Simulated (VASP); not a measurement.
# Mn in VASP: reference runs

Reference runs on Mn: the cell as given.

All numbers are computed with VASP 6.6.1; they aren't measurements. Logs are shortened: lines on timing, memory, paths and dates and some standing lists are left out, and cuts for length are marked.

## 1. The cell of the first run

The cell holds a slab with vacuum, 6 atoms: a = 2.732 Å, b = 2.732 Å, c = 24.657 Å, α = 90.00°, β = 90.00°, γ = 90.00°.

The slab is cut from a database's or a generator's crystal, which needn't be the stable form of the element.

## 2. Single point, PBE, collinear spin, ferromagnetic start (the (1 0 0) slab of Mn, cut from the database cell, not relaxed)

File INCAR:

```
ALGO = Normal ; DIPOL = 0.5 0.5 0.500
EDIFF = 1E-7 ; ENCUT = 520
GGA = PE ; IDIPOL = 3
ISIF = 2 ; ISMEAR = -1
ISPIN = 2 ; LASPH = T
LCHARG = T ; LDIPOL = T
LELF = T ; LMAXMIX = 4
LORBIT = 11 ; LREAL = F
LVACPOTAV = T ; LVHAR = T
LWAVE = F ; MAGMOM = 4 4 4 4 4 4
NBANDS = 52 ; NELM = 150
PREC = Accurate ; SIGMA = 0.05
```

File KPOINTS:

```
k-points
0
Gamma
  10 10 1
```

File POSCAR:

```
Mn
1.0
    2.7315534957      0.0000000000      0.0000000000
    0.0000000000      2.7315534957      0.0000000000
    0.0000000000      0.0000000000     24.6575000000
Mn
6
Direct
    0.5000000000      0.5000000000      0.3041670891
    0.0000000000      0.0000000000      0.3825002535
    0.5000000000      0.5000000000      0.4608334178
    0.0000000000      0.0000000000      0.5391665822
    0.5000000000      0.5000000000      0.6174997465
    0.0000000000      0.0000000000      0.6958329109
```

Potentials or basis: VASP PAW PBE potentials, release 64 (Mn_pv).

Run with:

```sh
> cat potpaw_PBE.64/Mn_pv/POTCAR > POTCAR
> mpirun -np 1 vasp_std > vasp.out
```

OUTCAR:

```text
EDIFF = 1E-7
   ENCUT = 520
   GGA = PE
   ISIF = 2
   ISMEAR = -1
   ISPIN = 2
   LASPH = T
   LORBIT = 11
   LREAL = F
   NELM = 150
   PREC = Accurate

 ion  position               nearest neighbor table
   1  0.500  0.500  0.304-   2 2.73   2 2.73   2 2.73   2 2.73
   2  0.000  0.000  0.383-   3 2.73   3 2.73   3 2.73   3 2.73   1 2.73   1 2.73   1 2.73   1 2.73

   3  0.500  0.500  0.461-   2 2.73   2 2.73   2 2.73   2 2.73   4 2.73   4 2.73   4 2.73   4 2.73

   4  0.000  0.000  0.539-   5 2.73   5 2.73   5 2.73   5 2.73   3 2.73   3 2.73   3 2.73   3 2.73

   5  0.500  0.500  0.617-   4 2.73   4 2.73   4 2.73   4 2.73   6 2.73   6 2.73   6 2.73   6 2.73

   6  0.000  0.000  0.696-   5 2.73   5 2.73   5 2.73   5 2.73

  LATTYP: Found a simple tetragonal cell.
 ALAT       =     2.7315534957
 C/A-ratio  =     9.0269145520

  Lattice vectors:

 A1 = (   2.7315534957,   0.0000000000,   0.0000000000)
 A2 = (   0.0000000000,   2.7315534957,   0.0000000000)
 A3 = (   0.0000000000,   0.0000000000,  24.6575000000)

Analysis of symmetry for initial positions (statically):
=====================================================================
 Subroutine PRICEL returns:
 Original cell was already a primitive cell.

 Routine SETGRP: Setting up the symmetry group for a
 simple tetragonal supercell.

 Subroutine GETGRP returns: Found 16 space group operations
 (whereof  8 operations were pure point group operations)
 out of a pool of 16 trial point group operations.

The static configuration has the point symmetry C_4v.
 The point group associated with its full space group is D_4h.

Analysis of symmetry for dynamics (positions and initial velocities):
=====================================================================
 Subroutine PRICEL returns:
 Original cell was already a primitive cell.

 Routine SETGRP: Setting up the symmetry group for a
 simple tetragonal supercell.

 Subroutine GETGRP returns: Found 16 space group operations
 (whereof  8 operations were pure point group operations)
 out of a pool of 16 trial point group operations.

The dynamic configuration has the point symmetry C_4v.
 The point group associated with its full space group is D_4h.

Analysis of structural, dynamic, and magnetic symmetry:
=====================================================================
 Subroutine PRICEL returns:
 Original cell was already a primitive cell.

 Routine SETGRP: Setting up the symmetry group for a
 simple tetragonal supercell.

 Subroutine GETGRP returns: Found 16 space group operations
 (whereof  8 operations were pure point group operations)
 out of a pool of 16 trial point group operations.

The overall configuration has the point symmetry C_4v.
 The point group associated with its full space group is D_4h.

 Subroutine INISYM returns: Found 16 space group operations
 (whereof  8 operations are pure point group operations),
 and found     1 'primitive' translations

----------------------------------------------------------------------------------------

                                     Primitive cell

  volume of cell :     183.9791

  direct lattice vectors                    reciprocal lattice vectors
     2.731553496  0.000000000  0.000000000     0.366092043  0.000000000  0.000000000
     0.000000000  2.731553496  0.000000000     0.000000000  0.366092043  0.000000000
     0.000000000  0.000000000 24.657500000     0.000000000  0.000000000  0.040555612

  length of vectors
     2.731553496  2.731553496 24.657500000     0.366092043  0.366092043  0.040555612

  position of ions in fractional coordinates (direct lattice)
     0.500000000  0.500000000  0.304167089
     0.000000000  0.000000000  0.382500253
     0.500000000  0.500000000  0.460833418
     0.000000000  0.000000000  0.539166582
     0.500000000  0.500000000  0.617499747
     0.000000000  0.000000000  0.695832911

  ion indices of the primitive-cell ions
   primitive index   ion index
                 1           1
                 2           2
                 3           3
                 4           4
                 5           5
                 6           6

----------------------------------------------------------------------------------------

 KPOINTS: k-points

Automatic generation of k-mesh.
 Grid dimensions read from file:
 generate k-points for:   10   10    1

 Generating k-lattice:

  Cartesian coordinates                     Fractional coordinates (reciprocal lattice)
     0.036609204  0.000000000  0.000000000     0.100000000  0.000000000  0.000000000
     0.000000000  0.036609204  0.000000000     0.000000000  0.100000000  0.000000000
     0.000000000  0.000000000  0.040555612     0.000000000  0.000000000  1.000000000

  Length of vectors
     0.036609204  0.036609204  0.040555612

  Shift w.r.t. Gamma in fractional coordinates (k-lattice)
     0.000000000  0.000000000  0.000000000

 Subroutine IBZKPT returns following result:
 ===========================================

 Found     21 irreducible k-points:

 Following reciprocal coordinates:
            Coordinates               Weight
  0.000000  0.000000  0.000000      1.000000
  0.100000  0.000000  0.000000      4.000000
  0.200000  0.000000  0.000000      4.000000
  0.300000  0.000000  0.000000      4.000000
  0.400000  0.000000  0.000000      4.000000
  0.500000  0.000000  0.000000      2.000000
[... 13 lines left out ...]
  0.500000  0.400000  0.000000      4.000000
  0.500000  0.500000  0.000000      1.000000
   k-points           NKPTS =     21   k-points in BZ     NKDIM =     21   number of bands    NBANDS=     52
   number of dos      NEDOS =    301   number of ions     NIONS =      6
   total plane-waves  NPLWV =  76800
   dimension x,y,z NGX =    20 NGY =   20 NGZ =  192
   dimension x,y,z NGXF=    40 NGYF=   40 NGZF=  384
   ions per type =               6
   NGX,Y,Z   is equivalent  to a cutoff of  12.17, 12.17, 12.95 a.u.
   NGXF,Y,Z  is equivalent  to a cutoff of  24.34, 24.34, 25.89 a.u.
 SYSTEM =  unknown system
   PREC   = accura    normal or accurate (medium, high low for compatibility)
   ISTART =      0    job   : 0-new  1-cont  2-samecut
   ICHARG =      2    charge: 1-file 2-atom 10-const
   ISPIN  =      2    spin polarized calculation?
   LNONCOLLINEAR =      F non collinear calculations
   LSORBIT =      F    spin-orbit coupling
   LASPH  =      T    aspherical Exc in radial PAW
   ENCUT  =  520.0 eV  38.22 Ry    6.18 a.u.   5.08  5.08 45.85*2*pi/ulx,y,z
   NELM   =    150;   NELMIN=  2; NELMDL= -5     # of ELM steps
   EDIFF  = 0.1E-06   stopping-criterion for ELM
   LREAL  =      F    real-space projection
   EDIFFG = 0.1E-05   stopping-criterion for IOM
   NSW    =      0    number of steps for IOM
   IBRION =     -1    ionic relax: 0-MD 1-quasi-New 2-CG
   NFREE  =      0    steps in history (QN), initial steepest desc. (CG)
   ISIF   =      2    stress and relaxation
   ISYM   =      2    0-nonsym 1-usesym 2-fastsym
   POTIM  = 0.5000    time-step for ionic-motion
   TEBEG  =    0.0;   TEEND  =   0.0 temperature during run
   PSTRESS=    0.0 pullay stress
   NELECT =      78.0000    total number of electrons
   NUPDOWN=      -1.0000    fix difference up-down
   EMIN   =  10.00;   EMAX   =-10.00  energy-range for DOS
   EFERMI =   0.00;   METHOD = LEGACY
   ISMEAR =    -1;   SIGMA  =   0.05  broadening in eV -4-tet -1-fermi 0-gaus
   EFERMI_NEDOS =   21; number of points for ismear=-14 and -15
   IALGO  =     38    algorithm
   IMIX   =      4    mixing-type and parameters
     AMIX     =   0.40;   BMIX     =  1.00
     AMIX_MAG =   1.60;   BMIX_MAG =  1.00
  volume/ion in A,a.u.               =      30.66       206.93
  Fermi-wavevector in a.u.,A,eV,Ry     =   1.229845  2.324069 20.579051  1.512518
  Thomas-Fermi vector in A             =   2.364716
   LORBIT       =     11    0 simple, 1 ext, 2 COOP (PROOUT), +10 PAW based schemes
   GGA     = PE    functional components
   LHFCALC =     F    Hartree Fock is set to
   AEXX    =    0.0000 exact exchange contribution
   IVDW    =     0    specifies the selected vdW correction
   LEPSILON=     F    determine dielectric tensor
   LRPA    =     F    only Hartree local field effects (RPA)
 spin polarized calculation
  energy-cutoff  :      520.00
  volume of cell :      183.98
 maximum number of plane-waves:      4986
   NGX = 11   NGY = 11   NGZ = 91

 dipolmoment           0.000000      0.000000      0.000000 electrons x Angstroem

 number of electron      77.9999978 magnetization      19.7314809

 dipolmoment           0.000000      0.000000     -0.000000 electrons x Angstroem

 Free energy of the ion-electron system (eV)
  ---------------------------------------------------
  ext. energy  EPLUGINS =         0.00000000
  ---------------------------------------------------
  free energy    TOTEN  =       -49.18691607 eV

  energy without entropy =      -49.09935943  energy(sigma->0) =      -49.14313775

 E-fermi :   1.5475     XC(G=0):  -6.5353

 val. band max:        1.5453828428   @ k =   0.1000   0.1000   0.0000
 cond. band min:       1.5490186044   @ k =   0.3000   0.0000   0.0000
 fundamental gap:      0.0036357616
 Fermi energy:         1.5475399921

 spin component 1

 k-point     1 :       0.0000    0.0000    0.0000
  band No.  band energies     occupation
      1     -48.0247      1.00000
      2     -48.0247      1.00000
      3     -47.7603      1.00000
      4     -47.7603      1.00000
      5     -47.7603      1.00000
      6     -47.7603      1.00000
[... 43 lines left out ...]
     50       1.2062      0.99892
     51       1.3273      0.98793

 k-point     2 :       0.1000    0.0000    0.0000
  band No.  band energies     occupation
      1     -48.0232      1.00000
      2     -48.0232      1.00000
      3     -47.7749      1.00000
      4     -47.7749      1.00000
      5     -47.7590      1.00000
      6     -47.7590      1.00000
[... 1018 lines left out ...]
 k-point    21 :       0.5000    0.5000    0.0000
  band No.  band energies     occupation
      1     -47.9910      1.00000
      2     -47.9910      1.00000
      3     -47.8923      1.00000
      4     -47.8923      1.00000
      5     -47.8923      1.00000
      6     -47.8923      1.00000
[... 43 lines left out ...]
     50       4.0582      0.00000
     51       5.2296      0.00000
 Fermi energy:         1.5475399921

 spin component 2

 k-point     1 :       0.0000    0.0000    0.0000
  band No.  band energies     occupation
      1     -44.5074      1.00000
      2     -44.3826      1.00000
      3     -44.3530      1.00000
      4     -44.3530      1.00000
      5     -44.2996      1.00000
      6     -44.2996      1.00000
[... 43 lines left out ...]
     50       4.3141      0.00000
     51       4.4052      0.00000

 k-point     2 :       0.1000    0.0000    0.0000
  band No.  band energies     occupation
      1     -44.5032      1.00000
      2     -44.3992      1.00000
      3     -44.3516      1.00000
      4     -44.3499      1.00000
      5     -44.3211      1.00000
      6     -44.2989      1.00000
[... 1018 lines left out ...]
 k-point    21 :       0.5000    0.5000    0.0000
  band No.  band energies     occupation
      1     -44.5209      1.00000
      2     -44.5209      1.00000
      3     -44.4422      1.00000
      4     -44.4422      1.00000
      5     -44.3825      1.00000
      6     -44.3825      1.00000
[... 43 lines left out ...]
     50       5.1045      0.00000
     51       6.6166      0.00000
 [bands above 51 left out]

------------------------ aborting loop because EDIFF is reached ----------------------------------------

  FORCE on cell =-STRESS in cart. coord.  units (eV):
  Direction    XX          YY          ZZ          XY          YZ          ZX
  --------------------------------------------------------------------------------------
  -------------------------------------------------------------------------------------
  Total       -4.6112293     -4.6112293     -4.8801622      0.0000000     -0.0000000      0.0000000
  in kB      -40.1567764    -40.1567764    -42.4987719      0.0000000     -0.0000000      0.0000000
  external PRESSURE =     -40.9374416 kB  Pullay stress =       0.0000000 kB

 VOLUME and BASIS-vectors are now :
 -----------------------------------------------------------------------------
  energy-cutoff  :      520.00
  volume of cell :      183.98
      direct lattice vectors                 reciprocal lattice vectors
     2.731553496  0.000000000  0.000000000     0.366092043  0.000000000  0.000000000
     0.000000000  2.731553496  0.000000000     0.000000000  0.366092043  0.000000000
     0.000000000  0.000000000 24.657500000     0.000000000  0.000000000  0.040555612

 POSITION                                       TOTAL-FORCE (eV/Angst)
 -----------------------------------------------------------------------------------
      1.36578      1.36578      7.50000         0.000000      0.000000      0.554960
      0.00000      0.00000      9.43150         0.000000      0.000000     -0.139520
      1.36578      1.36578     11.36300         0.000000      0.000000      0.142358
      0.00000      0.00000     13.29450        -0.000000      0.000000     -0.142358
      1.36578      1.36578     15.22600         0.000000     -0.000000      0.139520
      0.00000      0.00000     17.15750         0.000000      0.000000     -0.554960
 -----------------------------------------------------------------------------------
    total drift:                               -0.000000     -0.000000      0.000000

  FREE ENERGIE OF THE ION-ELECTRON SYSTEM (eV)
  ---------------------------------------------------
  free  energy   TOTEN  =       -49.1869160749 eV

  energy  without entropy=      -49.0993594310  energy(sigma->0) =      -49.14313775

 vacuum level on the upper side and lower side of the slab         5.296         5.296

 total charge

# of ion       s       p       d       tot
------------------------------------------
    1        0.332   6.173   4.985  11.490
    2        0.334   6.242   5.001  11.576
    3        0.336   6.246   4.981  11.562
    4        0.336   6.246   4.981  11.562
    5        0.334   6.242   5.001  11.576
    6        0.332   6.173   4.985  11.490
--------------------------------------------------
tot          2.003  37.321  29.933  69.257

 magnetization (x)

# of ion       s       p       d       tot
------------------------------------------
    1        0.015   0.031   3.651   3.697
    2       -0.008  -0.008   2.902   2.885
    3       -0.007  -0.002   2.851   2.842
    4       -0.007  -0.002   2.851   2.842
    5       -0.008  -0.008   2.902   2.885
    6        0.015   0.031   3.651   3.697
--------------------------------------------------
tot         -0.001   0.042  18.809  18.850
```

It took 14 min on 1 thread of Intel Xeon Platinum 8488C (Sapphire Rapids), shared host; peak memory 0.49 GiB.

Results:

* Free energy: -49.1869 eV
* Largest force: 0.555 eV/Å
* Net moment: 19.73 μB per cell
* Site moments: Mn +3.70, +2.88, +2.84 μB
* Valence electrons inside the program's atomic spheres: Mn 11.49, 11.58, 11.56
* Work function of the upper face: 3.75 eV
* Work function of the lower face: 3.75 eV

Forces on the atoms (eV/Å):
```
Mn   0.000  0.000  0.555
Mn   0.000  0.000 -0.140
Mn   0.000  0.000  0.142
Mn   0.000  0.000 -0.142
Mn   0.000  0.000  0.140
Mn   0.000  0.000 -0.555
```

Levels at points of the mesh, in eV from the Fermi level:
Spin up:
```tsv
k point	band 44	band 45	band 46	band 47	band 48	band 49	band 50	band 51	band 52
(0.00, 0.00, 0.00)	-0.89	-0.85	-0.75	-0.55	-0.35	-0.34	-0.34	-0.22	0.08
(0.50, 0.00, 0.00)	-0.75	-0.42	-0.42	-0.13	-0.13	0.14	0.14	0.90	0.90
(0.50, 0.50, 0.00)	-0.22	0.26	0.26	0.33	0.33	2.51	2.51	3.68	3.68
```
Spin down:
```
           k point  band 27  band 28  band 29  band 30  band 31  band 32
(0.00, 0.00, 0.00)    -0.55    -0.02     0.43     0.58     0.61     0.65
(0.50, 0.00, 0.00)    -0.04    -0.04     0.29     0.29     0.45     0.45
(0.50, 0.50, 0.00)    -0.97    -0.97    -0.46    -0.46     0.29     0.29
```

Caveat: the bands computed are all filled at some k points, so no gap is given.

Refining the calculation:

There is a warning in the output of the VASP run above:

```
Your highest band is occupied at some k-points! Unless you are
performing a calculation for an insulator or semiconductor, without
unoccupied bands, you have included TOO FEW BANDS!! Please increase
the parameter NBANDS in file INCAR to ensure that the highest band
is unoccupied at all k-points. It is always recommended to include
a few unoccupied bands to accelerate the convergence of
molecular-dynamics runs (even for insulators or semiconductors),
since the presence of unoccupied bands improves wavefunction
prediction and helps to suppress 'band-crossings'.
```

With 52 bands the highest one wasn't always empty. A run without an empty band can't tell whether further states should be occupied, and if they should, its results are off.

So the calculation was run again with this line in the INCAR, and nothing else changed:

```
NBANDS = 73
```

The warning no longer appears.

|  | first run | second run |
| --- | --- | --- |
| energy per atom, σ → 0 (eV) | -8.1905 | -8.1905 |
| pressure (GPa) | -4.09 | -4.05 |
| size of the cell's net moment (μB) | 19.73 | 19.76 |
| largest force on an atom (eV/Å) | 0.555 | 0.552 |

Here the values hardly move, which could only be known by checking.

Both runs used VASP 6.6.1, the later one in a build with local bug fixes. The second took 13 min on one core of an Intel Xeon 6975P-C, on a shared host.
